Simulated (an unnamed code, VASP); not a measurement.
**One calculation of Al5As, two programs**

```
Al As
1.0
     0.00000    3.51699    3.51699
     3.51699    0.00000    3.51699
     3.51699    3.51699    0.00000
Al As
5 1
Direct
  0.37500 0.37500 0.87500
  0.37500 0.87500 0.37500
  0.87500 0.37500 0.37500
  0.37500 0.37500 0.37500
  0.75000 0.75000 0.75000
  0.00000 0.00000 0.00000
```

Change from the starting cell: species swapped into the TmCu5 type (F-43m, No. 216).

Alike in both runs: task relaxation of cell and atoms; functional PBE; k mesh 4 × 4 × 4; occupations gaussian, width 0.1 eV; no spin polarisation.

|  | VASP | unnamed code |
| --- | --- | --- |
| version | VASP 6.6.1 | unnamed code |
| potentials or method | VASP PAW PBE potentials, release 64 (Al, As) | scalar-relativistic, plane waves, PAW |
| plane-wave cutoff (eV) | 600 | 420 |
| valence electrons in the cell | 20 | 30 |

```tsv
	VASP	unnamed code	unnamed code less VASP
gap on the k mesh at the Fermi level, each at its own relaxed structure (eV)	none	none	-
relaxed volume (Å³/atom)	17.86	17.78	-0.077
relaxed cell length with the largest relative difference (Å)	5.331	5.324	-0.0077
energy change over the relaxation (meV/atom)	-185	-182	+2.7
```

A gap of «none» marks a metal or a gap that the smearing closes. The two sets of potentials don't hold the same shells in valence.

Caveats: the k mesh is coarse (spacing up to 0.39 Å⁻¹), so the values aren't converged; the volume moved by over 15 % (VASP); the bands computed are all filled at some k points, so no gap is given.

Time and hardware:

- unnamed code: 10 s of wall time on 1 thread of an Arm Neoverse V1, started by `dft run input.yaml --threads 1 --pin off --max-ram 2560MiB --backend cpu --events-out ev --progress --plain --runs-dir out`.

Each run was timed once on a shared host, so it is rough. The unnamed code's time covers its whole relaxation, of 5 steps. The unnamed code was a development build.

Checking the settings:

The output of the VASP run above holds a warning:

```
Your highest band is occupied at some k-points! Unless you are
performing a calculation for an insulator or semiconductor, without
unoccupied bands, you have included TOO FEW BANDS!! Please increase
the parameter NBANDS in file INCAR to ensure that the highest band
is unoccupied at all k-points. It is always recommended to include
a few unoccupied bands to accelerate the convergence of
molecular-dynamics runs (even for insulators or semiconductors),
since the presence of unoccupied bands improves wavefunction
prediction and helps to suppress 'band-crossings'.
```

With 14 bands the highest one wasn't always empty. A run without an empty band can't tell whether further states should be occupied, and if they should, its results are off.

So the calculation was run again with this line in the INCAR, and nothing else changed:

```
NBANDS = 20
```

The warning no longer appears.

|  | first run | second run |
| --- | --- | --- |
| energy per atom, σ → 0 (eV) | -3.6381 | -3.6403 |
| relaxed volume per atom (Å³) | 17.86 | 17.83 |
| relaxed length of the first cell vector (Å) | 5.331 | 5.329 |

With the change the energy per atom falls by 0.0022 eV. As far as this setting goes, the second run's values are the better ones. But the second run ends far from its input cell, whose plane waves it kept, so it should be relaxed again from there. The other settings and the input cell are as before, and weren't tested.

Both runs used VASP 6.6.1, the later one in a build with local bug fixes that don't change this comparison.
